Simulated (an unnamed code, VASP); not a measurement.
# InP in two plane-wave programs, part 2 of 2

One calculation is typed for both programs; each brings its own data sets. How far apart do they land? The cell is taken from a series of runs on this material, whose earlier steps may have relaxed, scaled, displaced or heated it; both programs get it as it stands.

VASP 6.6.1 and the unnamed code.

So far: Set-up; the unnamed code: zone-centre phonons, PBE; VASP: zone-centre phonons, PBE.

### 3. VASP: zone-centre phonons, PBE (continued)

Level of this step: PBE; plane waves and PAW (In_d, P) (VASP).

Numbers of over 12 decimals in the logs are rounded to 6 here.

Parts of OUTCAR (step 3):

```text
ion  position               nearest neighbor table
   1  0.333  0.667  0.412-   2 2.50   2 2.50   2 2.50
   2  0.667  0.333  0.394-   1 2.50   1 2.50   1 2.50

  LATTYP: Found a hexagonal cell.
 ALAT       =     4.2647050777
 C/A-ratio  =     5.8151735110

 Subroutine GETGRP returns: Found  6 space group operations
 (whereof  6 operations were pure point group operations)

The static configuration has the point symmetry C_3v.

 Found     12 irreducible k-points:

   k-points           NKPTS =     12   k-points in BZ     NKDIM =     12   number of bands    NBANDS=     15

   dimension x,y,z NGX =    32 NGY =   32 NGZ =  192
   dimension x,y,z NGXF=    64 NGYF=   64 NGZF=  384

   ENCUT  =  500.0 eV  36.75 Ry    6.06 a.u.   7.78  7.78 45.22*2*pi/ulx,y,z

   NELECT =      18.0000    total number of electrons

 k-points in reciprocal lattice and weights: Automatic mesh
   0.00000000  0.00000000  0.00000000       0.012
   0.11111111  0.00000000  0.00000000       0.074
   0.22222222  0.00000000  0.00000000       0.074
   0.33333333  0.00000000  0.00000000       0.074
   0.44444444  0.00000000  0.00000000       0.074
   0.11111111  0.11111111  0.00000000       0.074
   0.22222222  0.11111111  0.00000000       0.148
   0.33333333  0.11111111  0.00000000       0.148
   0.44444444  0.11111111  0.00000000       0.074
   0.22222222  0.22222222  0.00000000       0.074
   0.33333333  0.22222222  0.00000000       0.148
   0.33333333  0.33333333  0.00000000       0.025

 dipolmoment           0.000000      0.000000     -0.078851 electrons x Angstroem

 average (electrostatic) potential at core
       1-104.6046       2 -91.4114

  Total       -0.6590545     -0.6590545     -0.0130152     -0.0000000     -0.0000000      0.0000000
  in kB       -2.7031592     -2.7031592     -0.0533830     -0.0000000     -0.0000000      0.0000000
  external PRESSURE =      -1.8199004 kB  Pullay stress =       0.0000000 kB

  energy-cutoff  :      500.00
  volume of cell :      390.63
      direct lattice vectors                 reciprocal lattice vectors
     4.264705078  0.000000000  0.000000000     0.234482803  0.135378709  0.000000000
    -2.132352539  3.693342937  0.000000000     0.000000000  0.270757419  0.000000000
     0.000000000  0.000000000 24.800000000     0.000000000  0.000000000  0.040322581

 POSITION                                       TOTAL-FORCE (eV/Angst)
 -----------------------------------------------------------------------------------
     -0.00000      2.46223     10.22887         0.000000     -0.000000     -0.000801
      2.13235      1.23111      9.77113        -0.000000      0.000000      0.000801
 -----------------------------------------------------------------------------------
    total drift:                               -0.000001      0.000001      0.000364

 Eigenvectors and eigenvalues of the dynamical matrix
 ----------------------------------------------------

   1 f  =    9.623943 THz    60.469019 2PiTHz  321.020193 cm-1    39.801413 meV
             X         Y         Z           dx          dy          dz
     -0.000000  2.462229 10.228866     0.411483    0.208446    0.000000
      2.132353  1.231114  9.771134    -0.791499   -0.400952    0.000000

   2 f  =    9.623943 THz    60.469019 2PiTHz  321.020193 cm-1    39.801413 meV
             X         Y         Z           dx          dy          dz
     -0.000000  2.462229 10.228866    -0.208446    0.411483   -0.000000
      2.132353  1.231114  9.771134     0.400952   -0.791499    0.000000

   3 f  =    3.885798 THz    24.415191 2PiTHz  129.616283 cm-1    16.070364 meV
             X         Y         Z           dx          dy          dz
     -0.000000  2.462229 10.228866    -0.000000   -0.000000   -0.293235
      2.132353  1.231114  9.771134    -0.000000    0.000000    0.956040

   4 f/i=    0.003731 THz     0.023444 2PiTHz    0.124460 cm-1     0.015431 meV
             X         Y         Z           dx          dy          dz
     -0.000000  2.462229 10.228866     0.876891    0.135254   -0.000000
      2.132353  1.231114  9.771134     0.455877    0.070316    0.000000

   5 f/i=    0.003731 THz     0.023444 2PiTHz    0.124460 cm-1     0.015431 meV
             X         Y         Z           dx          dy          dz
     -0.000000  2.462229 10.228866     0.135254   -0.876891   -0.000000
      2.132353  1.231114  9.771134     0.070316   -0.455877    0.000000

   6 f/i=    0.712825 THz     4.478812 2PiTHz   23.777285 cm-1     2.948006 meV
             X         Y         Z           dx          dy          dz
     -0.000000  2.462229 10.228866    -0.000000   -0.000000   -0.956040
      2.132353  1.231114  9.771134    -0.000000    0.000000   -0.293235

 ELASTIC MODULI CONTR FROM IONIC RELAXATION (kBar)
 Direction    XX          YY          ZZ          XY          YZ          ZX
 --------------------------------------------------------------------------------
 XX        -132.5040    -75.9597    -78.4281     -0.0000    -12.5394     -0.0000
 YY         -75.9597   -132.5040    -78.4281     -0.0000     12.5394      0.0000
 ZZ         -78.4281    -78.4281    -59.0124     -0.0000      0.0000      0.0000
 XY          -0.0000     -0.0000     -0.0000    -28.2722      0.0000    -15.9898
 YZ         -12.5394     12.5394      0.0000      0.0000     -5.5616     -0.0000
 ZX          -0.0000      0.0000      0.0000    -15.9898     -0.0000     -9.0433
 --------------------------------------------------------------------------------

 vacuum level on the upper side and lower side of the slab         0.837         1.743
```

The gap is read on the k-mesh alone, so it is an upper bound where the band edges lie off the mesh. Energies printed during the response cycles are not total energies of the cell.

### 4. Comparison

Known differences besides the potentials themselves: fixed occupations in the unnamed code, narrow Gaussian smearing in VASP; the unnamed code cuts the interaction across the vacuum, VASP repeats the sheet with a dipole correction (LDIPOL); the cutoff is 420 eV in the unnamed code and 500 eV in VASP. Total energies have different zeros and are not compared.

The two programs side by side:

```tsv
quantity	unnamed code	VASP	difference
frequency 1 of the sorted lists (cm⁻¹)	0.0	-23.8	+23.8
```

That frequency is where the two lists differ most. Here are all the zone-centre modes by rising frequency (cm⁻¹; imaginary ones negative). Three are rigid translations and should lie at zero:

```tsv
program	modes
unnamed code	0.0, 0.0, 0.0, 122.5, 322.9, 322.9
VASP	-23.8, -0.1, -0.1, 129.6, 321.0, 321.0
```

Not compared: the zone-centre modes one by one (VASP has an acoustic mode far from zero). Where the cell holds vacuum, a pressure given here is an average over it and none of the material.

### 5. What came out

```
difference in frequency 1 of the sorted lists (zone-centre phonons, PBE) : 24 cm⁻¹
```

In words: The difference in frequency 1 of the sorted lists is 24 cm⁻¹ (zone-centre phonons, PBE). What causes the difference of the zone-centre phonons, PBE pair stays open here. How closely two codes agree says nothing of how well the functional describes the real material.

### A fault in the set-up: the dipole correction in a response run

The input of VASP's phonon run of InP at PBE combines linear response (IBRION = 8) with the dipole correction (LDIPOL). VASP doesn't warn of that, but in this version the combination can spoil the modes that move atoms along the normal. The modes show it: a free slab can be moved in any direction at no cost, so three of them must be zero, yet only two lie within 10 cm⁻¹ of zero.

The rerun leaves the dipole correction out. Changes to INCAR:

```diff
-LDIPOL = .TRUE.
-IDIPOL = 3
-DIPOL = 0.5 0.5 0.403
-LVHAR = .TRUE.
-KPAR = 2
+KPAR = 4
```

KPAR shares the k points among the ranks. The runs side by side:

| run | LDIPOL |
| --- | --- |
| first run | on |
| rerun | off |
| finite displacements | on |

The modes in cm⁻¹, with imaginary ones negative and each column sorted, so that a row need not be the same vibration throughout:

| no. | first run | rerun | finite displacements | unnamed code, unchanged |
| --- | --- | --- | --- | --- |
| 1 | -23.8 | -0.5 | -0.4 | 0.0 |
| 2 | -0.1 | -0.1 | -0.1 | 0.0 |
| 3 | -0.1 | -0.1 | -0.1 | 0.0 |
| 4 | 129.6 | 123.0 | 123.3 | 122.5 |
| 5 | 321.0 | 321.0 | 321.1 | 322.9 |
| 6 | 321.0 | 321.0 | 321.1 | 322.9 |

Finite displacements (IBRION = 6) are an independent check, and do work with the dipole correction. Row by row, the rerun and that check differ by at most 0.4 cm⁻¹. The first run was on 2 MPI ranks of Intel Xeon Platinum 8488C (Sapphire Rapids), shared host. The new runs used another build of VASP 6.6.1, on 4 MPI ranks of AMD EPYC (Zen 5) in a virtual machine, shared host.

Row by row, the first run and the rerun differ most at no. 1 (-23.8 against -0.5 cm⁻¹) and no. 4 (129.6 against 123.0 cm⁻¹). Row by row, the rerun and the unnamed code differ by at most 2.0 cm⁻¹. The new values replace the first ones. The other numbers above are still those of the first settings.

[Lines on the potential files, build, host, timing and source positions are cut from VASP's logs without a mark.]

[Logs are printed without paths, hosts, clocks, repeated set-up lines and the standing remarks that a program may print on its own settings, such as how far it seeks lower states.]

[Hosts, paths, dates, database ids (printed as entryN), source tags and the programs' standing remarks are cut or masked in the printed files.]

[VASP runs that did not converge can be left out without a line of their own.]
